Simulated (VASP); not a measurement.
TiC:

```
CELL_PARAMETERS angstrom
0.00000 2.15930 2.15930
2.15930 0.00000 2.15930
2.15930 2.15930 0.00000
ATOMIC_POSITIONS crystal
Ti 0.00000 0.00000 0.00000
C 0.50000 0.50000 0.50000
```

* Program: VASP 6.6.1
* Task: relaxation of cell and atoms
* Functional: LDA
* Potentials or basis: VASP PAW LDA potentials, recommended
* Cutoff: 350 eV
* k mesh: 8 × 8 × 8
* Occupations: gaussian, width 0.1 eV
* Spin: no spin polarisation

At the start: pressure -13.6 GPa; volume 10.07 Å³/atom.

How do energy, volume and symmetry change on relaxing?

After 8 steps the energy has fallen by 21.5 meV/atom and the volume is 9.58 Å³/atom (-4.8 %); space group Fm-3m (No. 225).

Step by step:
| step | energy change (eV) | largest force (eV/Å) | pressure (GPa) | volume (Å³) |
| --- | --- | --- | --- | --- |
| 1 | 0.0000 | 0.0000 | -13.60 | 20.14 |
| 2 | 0.0681 | 0.0000 | 26.78 | 17.75 |
| 3 | -0.0431 | 0.0000 | -0.32 | 19.18 |
| 4 | -0.0431 | 0.0000 | -0.11 | 19.16 |
| 5 | -0.0431 | 0.0000 | 0.22 | 19.14 |
| 6 | -0.0431 | 0.0000 | -0.24 | 19.18 |
| 7 | -0.0431 | 0.0000 | -0.04 | 19.16 |
| 8 | -0.0431 | 0.0000 | 0.00 | 19.16 |

Final structure:
```
CELL_PARAMETERS angstrom
0.00000 2.12382 2.12382
2.12382 0.00000 2.12382
2.12382 2.12382 0.00000
ATOMIC_POSITIONS crystal
Ti 0.00000 0.00000 0.00000
C 0.50000 0.50000 0.50000
```

Timing: the LDA cell relaxation behind this (2 atoms in its input) took 26 s of wall time on one MPI rank of Intel Xeon 6975P-C (Granite Rapids). The command was `mpirun -np 1 vasp_std > vasp.out`. The host was shared with other jobs, which can slow a run.

A second look at the settings:

A setting needs another look in the VASP run above. ENCUT = 350 eV lies below the default cutoff (ENMAX) of the C potential. An incomplete basis shows most in the stress, where it acts as a false pressure (Pulay stress), and so also in a relaxed cell. The usual choice for stresses is about 1.3 times the largest ENMAX.

So the calculation was run again with this line in the INCAR, and nothing else changed:

```
ENCUT = 520
```

|  | first run | second run |
| --- | --- | --- |
| relaxed volume per atom (Å³) | 9.58 | 9.69 |

With the change the relaxed volume per atom grows by 0.11 Å³ (1.1 %). As far as this setting goes, the second run's values are the better ones. The other settings and the input cell are as before, and weren't tested.

Both runs used VASP 6.6.1, the later one in a build with local bug fixes that don't change this comparison. The second took 32 s on one core of an Intel Xeon 6975P-C, on a shared host.
